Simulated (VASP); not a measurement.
# Nb2SnSe (P1) in VASP: relaxation of cell and atoms with PBE

Aim: the relaxation of cell and atoms of Nb2SnSe with PBE.

Everything below comes from runs of VASP 6.6.1. Logs are shortened: lines on timing, memory, paths and dates and some standing lists are left out, and cuts for length are marked.

## 1. Starting point

The typed cell holds 8 atoms: a = 3.439 Å, b = 6.842 Å, c = 7.745 Å, α = 88.48°, β = 91.89°, γ = 119.90°.

The cell was built by a generator and needn't be a form met in nature.

## 2. Relaxation of cell and atoms, PBE

The input, INCAR:

```
SYSTEM = Nb2SnSe
ALGO = Fast ; EDIFF = 1E-5
EDIFFG = -0.03 ; ENCUT = 520
GGA = PE ; IBRION = 2
ISIF = 3 ; ISMEAR = 0
ISYM = 0 ; KPAR = 4
LASPH = .True. ; LCHARG = .False.
LREAL = Auto ; LWAVE = .False.
NELM = 80 ; NSW = 110
PREC = Normal ; SIGMA = 0.15
```

The input, KPOINTS:

```
k-points
0
Gamma
  8 8 3
  0 0 0
```

The input, POSCAR:

```
Nb2SnSe
1.0
    3.4383793700      0.0082221700     -0.0562763500
   -3.4241391600      5.9229440500      0.0897814000
   -0.1294109500      0.0444830300      7.7436250400
Nb Sn Se
4 2 2
Direct
    0.6559797000      0.1461144200      0.7318044300
    0.5703610200      0.6460920000      0.7160086200
    0.6725996200      0.1645346800      0.2802566000
    0.6549267900      0.6507461700      0.2901268000
    0.9797654100      0.9872325800      0.9925446500
    0.0092113000      0.4888836900      0.0117511000
    0.3472490600      0.3111180100      0.4996282800
    0.2958630600      0.8131709800      0.4793153300
```

Potentials or basis: VASP PAW PBE potentials, release 64 (Nb_sv, Sn_d, Se).

Run with:

```
$ cat potpaw_PBE.64/Nb_sv/POTCAR potpaw_PBE.64/Sn_d/POTCAR potpaw_PBE.64/Se/POTCAR > POTCAR
$ mpirun -np 4 vasp_std > vasp.out
```

OUTCAR:

```text
SYSTEM = Nb2SnSe
   EDIFF = 1E-5
   EDIFFG = -0.03
   ENCUT = 520
   GGA = PE
   IBRION = 2
   ISIF = 3
   ISMEAR = 0
   ISYM = 0
   LASPH = .True.
   LREAL = Auto
   NELM = 80
   NSW = 110
   PREC = Normal

 ion  position               nearest neighbor table
   1  0.656  0.146  0.732-   7 2.57   5 2.73   7 2.77   8 2.79   5 2.89   6 2.99
   2  0.570  0.646  0.716-   8 2.53   7 2.65   6 2.87   8 2.87   5 2.97   6 3.15
   3  0.673  0.165  0.280-   7 2.55   8 2.58   7 2.60   6 2.82   5 3.00   5 3.02
   4  0.655  0.651  0.290-   8 2.38   8 2.55   7 2.57   6 2.86   6 3.00   5 3.03
   5  0.980  0.987  0.993-   1 2.73   1 2.89   2 2.97   3 3.00   3 3.02   4 3.03   6 3.38   6 3.39
                             6 3.46   6 3.49
   6  0.009  0.489  0.012-   3 2.82   4 2.86   2 2.87   1 2.99   4 3.00   2 3.15   5 3.38   5 3.39
                             5 3.46   5 3.49
   7  0.347  0.311  0.500-   3 2.55   1 2.57   4 2.57   3 2.60   2 2.65   1 2.77
   8  0.296  0.813  0.479-   4 2.38   2 2.53   4 2.55   3 2.58   1 2.79   2 2.87

IMPORTANT INFORMATION: All symmetrisations will be switched off!
NOSYMM: (Re-)initialisation of all symmetry stuff for point group C_1.

----------------------------------------------------------------------------------------

                                     Primitive cell

  volume of cell :     157.8711

  direct lattice vectors                    reciprocal lattice vectors
     3.438379370  0.008222170 -0.056276350     0.290496911  0.167881472  0.003890375
    -3.424139160  5.922944050  0.089781400    -0.000419157  0.168607424 -0.000975565
    -0.129410950  0.044483030  7.743625040     0.002116029 -0.000734805  0.129178068

  length of vectors
     3.438849709  6.842079794  7.744834065     0.335541024  0.168610767  0.129197488

  position of ions in fractional coordinates (direct lattice)
     0.655979700  0.146114420  0.731804430
     0.570361020  0.646092000  0.716008620
     0.672599620  0.164534680  0.280256600
     0.654926790  0.650746170  0.290126800
     0.979765410  0.987232580  0.992544650
     0.009211300  0.488883690  0.011751100
     0.347249060  0.311118010  0.499628280
     0.295863060  0.813170980  0.479315330

  ion indices of the primitive-cell ions
   primitive index   ion index
                 1           1
                 2           2
                 3           3
                 4           4
                 5           5
                 6           6
                 7           7
                 8           8

----------------------------------------------------------------------------------------

 KPOINTS: k-points

Automatic generation of k-mesh.
 Grid dimensions read from file:
 generate k-points for:    8    8    3

 Generating k-lattice:

  Cartesian coordinates                     Fractional coordinates (reciprocal lattice)
     0.036312114  0.020985184  0.000486297     0.125000000  0.000000000 -0.000000000
    -0.000052395  0.021075928 -0.000121946    -0.000000000  0.125000000 -0.000000000
     0.000705343 -0.000244935  0.043059356     0.000000000  0.000000000  0.333333333

  Length of vectors
     0.041942628  0.021076346  0.043065829

  Shift w.r.t. Gamma in fractional coordinates (k-lattice)
     0.000000000  0.000000000  0.000000000

 Subroutine IBZKPT returns following result:
 ===========================================

 Found     98 irreducible k-points:

 Following reciprocal coordinates:
            Coordinates               Weight
  0.000000  0.000000  0.000000      1.000000
  0.125000  0.000000 -0.000000      2.000000
  0.250000  0.000000 -0.000000      2.000000
  0.375000 -0.000000  0.000000      2.000000
  0.500000  0.000000 -0.000000      1.000000
 -0.000000  0.125000  0.000000      2.000000
[... 16 lines left out ...]
  0.125000  0.375000 -0.000000      2.000000
  0.250000  0.375000  0.000000      2.000000
 [... further k-points ...]
   k-points           NKPTS =     98   k-points in BZ     NKDIM =     98   number of bands    NBANDS=     55
   number of dos      NEDOS =    301   number of ions     NIONS =      8
   total plane-waves  NPLWV =  38400
   dimension x,y,z NGX =    20 NGY =   40 NGZ =   48
   dimension x,y,z NGXF=    40 NGYF=   80 NGZF=   96
   ions per type =               4   2   2
   NGX,Y,Z   is equivalent  to a cutoff of   9.67,  9.72, 10.30 a.u.
   NGXF,Y,Z  is equivalent  to a cutoff of  19.34, 19.44, 20.61 a.u.
 SYSTEM =  Nb2SnSe
   PREC   = normal    normal or accurate (medium, high low for compatibility)
   ISTART =      0    job   : 0-new  1-cont  2-samecut
   ICHARG =      2    charge: 1-file 2-atom 10-const
   ISPIN  =      1    spin polarized calculation?
   LNONCOLLINEAR =      F non collinear calculations
   LSORBIT =      F    spin-orbit coupling
   LASPH  =      T    aspherical Exc in radial PAW
   ENCUT  =  520.0 eV  38.22 Ry    6.18 a.u.   6.39 12.72 14.40*2*pi/ulx,y,z
   NELM   =     80;   NELMIN=  2; NELMDL= -5     # of ELM steps
   EDIFF  = 0.1E-04   stopping-criterion for ELM
   LREAL  =      T    real-space projection
   EDIFFG = -.3E-01   stopping-criterion for IOM
   NSW    =    110    number of steps for IOM
   IBRION =      2    ionic relax: 0-MD 1-quasi-New 2-CG
   NFREE  =      1    steps in history (QN), initial steepest desc. (CG)
   ISIF   =      3    stress and relaxation
   ISYM   =      0    0-nonsym 1-usesym 2-fastsym
   POTIM  = 0.5000    time-step for ionic-motion
   TEBEG  =    0.0;   TEEND  =   0.0 temperature during run
   PSTRESS=    0.0 pullay stress
   NELECT =      92.0000    total number of electrons
   NUPDOWN=      -1.0000    fix difference up-down
   EMIN   =  10.00;   EMAX   =-10.00  energy-range for DOS
   EFERMI =   0.00;   METHOD = LEGACY
   ISMEAR =     0;   SIGMA  =   0.15  broadening in eV -4-tet -1-fermi 0-gaus
   EFERMI_NEDOS =   21; number of points for ismear=-14 and -15
   IALGO  =     68    algorithm
   IMIX   =      4    mixing-type and parameters
     AMIX     =   0.40;   BMIX     =  1.00
     AMIX_MAG =   1.60;   BMIX_MAG =  1.00
  volume/ion in A,a.u.               =      19.73       133.17
  Fermi-wavevector in a.u.,A,eV,Ry     =   1.367424  2.584057 25.440837  1.869849
  Thomas-Fermi vector in A             =   2.493478
   LORBIT       =      0    0 simple, 1 ext, 2 COOP (PROOUT), +10 PAW based schemes
   GGA     = PE    functional components
   LHFCALC =     F    Hartree Fock is set to
   AEXX    =    0.0000 exact exchange contribution
   IVDW    =     0    specifies the selected vdW correction
   LEPSILON=     F    determine dielectric tensor
   LRPA    =     F    only Hartree local field effects (RPA)
 conjugate gradient relaxation of ions
 non-spin polarized calculation
 RMM-DIIS sequential band-by-band and
 Gauss-broadening in eV      SIGMA  =   0.15
  energy-cutoff  :      520.00
  volume of cell :      157.87
 maximum number of plane-waves:      4287
   NGX = 13   NGY = 25   NGZ = 29

--------------------------------------- Ionic step        1  -------------------------------------------

 number of electron      91.9999984 magnetization

 Free energy of the ion-electron system (eV)
  ---------------------------------------------------
  entropy T*S    EENTRO =        -0.07207883
  ext. energy  EPLUGINS =         0.00000000
  ---------------------------------------------------
  free energy    TOTEN  =       -57.14079845 eV

  energy without entropy =      -57.06871962  energy(sigma->0) =      -57.10475903

------------------------ aborting loop because EDIFF is reached ----------------------------------------

  FORCE on cell =-STRESS in cart. coord.  units (eV):
  Direction    XX          YY          ZZ          XY          YZ          ZX
  --------------------------------------------------------------------------------------
  -------------------------------------------------------------------------------------
  Total        0.2582568     -1.2231794      2.1638862     -0.4074304     -1.0634051      5.3559111
  in kB        2.6209556    -12.4136109     21.9605081     -4.1348660    -10.7921190     54.3552298
  external PRESSURE =       4.0559510 kB  Pullay stress =       0.0000000 kB
[... 29 lines left out ...]
--------------------------------------- Ionic step        2  -------------------------------------------

 number of electron      92.0000004 magnetization

------------------------ aborting loop EDIFF was not reached (unconverged)  ----------------------------

  FORCE on cell =-STRESS in cart. coord.  units (eV):
  Direction    XX          YY          ZZ          XY          YZ          ZX
  --------------------------------------------------------------------------------------
  -------------------------------------------------------------------------------------
  Total       -3.3211817     -2.4564223     -2.6280263     -0.8049376      0.1106487     -3.5819941
  in kB      -33.5024344    -24.7791707    -26.5102263     -8.1198113      1.1161688    -36.1333811
  external PRESSURE =     -28.2639438 kB  Pullay stress =       0.0000000 kB
[... 65 lines left out ...]
  FREE ENERGIE OF THE ION-ELECTRON SYSTEM (eV)
  ---------------------------------------------------
  free  energy   TOTEN  =       -57.7240166909 eV

  energy  without entropy=      -57.6464497674  energy(sigma->0) =      -57.68523323

[... ionic steps 4 to 23 ...]

--------------------------------------- Ionic step       24  -------------------------------------------

 number of electron      92.0000004 magnetization

------------------------ aborting loop because EDIFF is reached ----------------------------------------
[... 79 lines left out ...]
--------------------------------------- Ionic step       26  -------------------------------------------

 number of electron      92.0000008 magnetization

 Free energy of the ion-electron system (eV)
  ---------------------------------------------------
  entropy T*S    EENTRO =        -0.07631796
  ext. energy  EPLUGINS =         0.00000000
  ---------------------------------------------------
  free energy    TOTEN  =       -58.00866029 eV

  energy without entropy =      -57.93234233  energy(sigma->0) =      -57.97050131

 E-fermi :  10.4044     XC(G=0): -11.7405

 val. band max:       10.4009860602   @ k =  -0.2500   0.2500   0.3333
 cond. band min:      10.4046882052   @ k =   0.0000   0.0000   0.3333
 fundamental gap:      0.0037021450
 Fermi energy:        10.4043649236

 k-point     1 :       0.0000    0.0000    0.0000
  band No.  band energies     occupation
      1     -44.8831      2.00000
      2     -44.8771      2.00000
      3     -44.8550      2.00000
      4     -44.8496      2.00000
      5     -21.1789      2.00000
      6     -21.1081      2.00000
[... 1381 lines left out ...]
     54      12.5075      0.00000
     55      12.9074      0.00000

 [... further k-points ...]

------------------------ aborting loop because EDIFF is reached ----------------------------------------

  FORCE on cell =-STRESS in cart. coord.  units (eV):
  Direction    XX          YY          ZZ          XY          YZ          ZX
  --------------------------------------------------------------------------------------
  -------------------------------------------------------------------------------------
  Total       -0.1928440     -0.1781371     -0.2190232     -0.0096210     -0.0123425     -0.0135830
  in kB       -1.9996604     -1.8471601     -2.2711212     -0.0997636     -0.1279834     -0.1408469
  external PRESSURE =      -2.0393139 kB  Pullay stress =       0.0000000 kB
[... 23 lines left out ...]
  FREE ENERGIE OF THE ION-ELECTRON SYSTEM (eV)
  ---------------------------------------------------
  free  energy   TOTEN  =       -58.0086602882 eV

  energy  without entropy=      -57.9323423320  energy(sigma->0) =      -57.97050131

 reached required accuracy - stopping structural energy minimisation
```

It took 49 min on 4 MPI ranks of AMD EPYC 9R45 (Zen 5), shared host; peak memory 0.55 GiB.

Results:

```yaml
Free_energy: -58.0087 eV
Relaxed_volume: 19.31 Å³/atom
Relaxed_cell: a = 3.376 Å, b = 6.772 Å, c = 7.796 Å, α = 89.99°, β = 90.00°, γ = 119.88°
Space_group_after_relaxing_to_0.05_Å: P-6m2 (No. 187)
Energy_gained_by_relaxing: 108.5 meV/atom
Ionic_steps: 26
Pressure_after_relaxing: -0.2 GPa
Largest_force_after_relaxing: 0.024 eV/Å
Band_gap_on_the_k_mesh: none (metal or under the smearing width)
```

Forces on the atoms (eV/Å):
```
Nb   0.003 -0.004  0.012
Nb   0.017  0.004 -0.007
Nb   0.010 -0.002  0.004
Nb   0.006 -0.008  0.015
Sn   0.001 -0.006  0.000
Sn  -0.019  0.013  0.004
Se  -0.013  0.001 -0.010
Se  -0.004  0.001 -0.018
```

The path:
```csv
step,energy change (eV),largest force (eV/Å),pressure (GPa),volume (Å³)
1,0.0000,2.5515,0.41,157.87
2,-0.5675,0.9706,-2.83,158.83
3,-0.5832,1.0299,-2.72,158.75
4,-0.7381,0.8436,3.05,151.54
5,-0.7436,0.9158,2.18,152.50
6,-0.8226,0.3253,-0.34,154.68
7,-0.8261,0.3860,-0.20,154.54
8,-0.8516,0.1790,-0.17,154.37
9,-0.8540,0.1925,-0.15,154.32
10,-0.8608,0.0882,0.29,153.87
11,-0.8612,0.0925,0.34,153.80
12,-0.8613,0.1107,0.50,153.66
13,-0.8614,0.0993,0.39,153.73
14,-0.8638,0.1066,-0.34,154.59
15,-0.8639,0.0958,-0.22,154.44
16,-0.8656,0.0951,0.00,154.21
17,-0.8658,0.0954,0.07,154.16
18,-0.8669,0.0632,0.01,154.27
19,-0.8672,0.0459,-0.03,154.31
20,-0.8673,0.0502,-0.08,154.41
21,-0.8673,0.0558,-0.08,154.36
22,-0.8678,0.0366,0.09,154.19
23,-0.8679,0.0378,0.05,154.21
24,-0.8679,0.0359,0.07,154.19
25,-0.8679,0.0391,0.12,154.20
26,-0.8679,0.0238,-0.20,154.51
```

Final structure:
```yaml
crystal:
  lattice:
    - [3.37558, 0.00001, 0.00077]
    - [-3.37408, 5.87137, -0.00003]
    - [-0.00135, 0.00010, 7.79602]
  atoms:
    - { symbol: Nb, position: [0.64865, 0.15106, 0.72463] }
    - { symbol: Nb, position: [0.64713, 0.65082, 0.72503] }
    - { symbol: Nb, position: [0.64823, 0.15091, 0.27562] }
    - { symbol: Nb, position: [0.64789, 0.65126, 0.27535] }
    - { symbol: Sn, position: [0.98167, 0.98383, 0.00012] }
    - { symbol: Sn, position: [0.98102, 0.48322, 0.00017] }
    - { symbol: Se, position: [0.31626, 0.31851, 0.50012] }
    - { symbol: Se, position: [0.31511, 0.81828, 0.50040] }
```

Levels at points of the mesh, in eV from the Fermi level:
```tsv
k point	band 42	band 43	band 44	band 45	band 46	band 47	band 48	band 49	band 50	band 51
(0.00, 0.00, 0.00)	-1.96	-0.49	-0.45	-0.03	0.01	0.22	0.45	0.93	1.05	1.07
(0.50, 0.00, 0.00)	-2.17	-1.95	-1.94	0.42	0.43	0.87	0.88	1.20	1.20	2.40
(0.00, 0.50, 0.00)	-1.67	-0.94	-0.93	0.15	0.16	0.46	0.46	0.63	0.63	1.00
(0.50, 0.50, 0.00)	-2.09	-1.16	-1.16	-0.28	-0.27	0.04	0.06	0.85	0.85	1.15
```

Follow-up:

The output of the VASP run above holds a warning:

```
You have a (more or less) 'small supercell' and for smaller cells
it is recommended to use the reciprocal-space projection scheme!
The real-space optimization is not efficient for small cells and it
is also less accurate ...
Therefore, set LREAL=.FALSE. in the INCAR file.
```

LREAL = Auto evaluates the projectors on a real-space grid. That approximation is meant to save time in large cells, and LREAL = .FALSE. avoids its error.

The run was repeated with this line in the INCAR, and nothing else changed:

```
LREAL = .FALSE.
```

The warning no longer appears.

|  | first run | second run |
| --- | --- | --- |
| energy per atom, σ → 0 (eV) | -7.2463 | -7.2459 |
| relaxed volume per atom (Å³) | 19.31 | 19.29 |
| relaxed length of the first cell vector (Å) | 3.376 | 3.374 |
| relaxed length of the second cell vector (Å) | 6.772 | 6.769 |
| relaxed length of the third cell vector (Å) | 7.796 | 7.796 |

Here the values hardly move, which could only be known by checking.

Both runs used VASP 6.6.1, the later one in a build with local bug fixes. The second took 7.5 h on one core of an Intel Xeon Platinum 8375C, on a shared host.
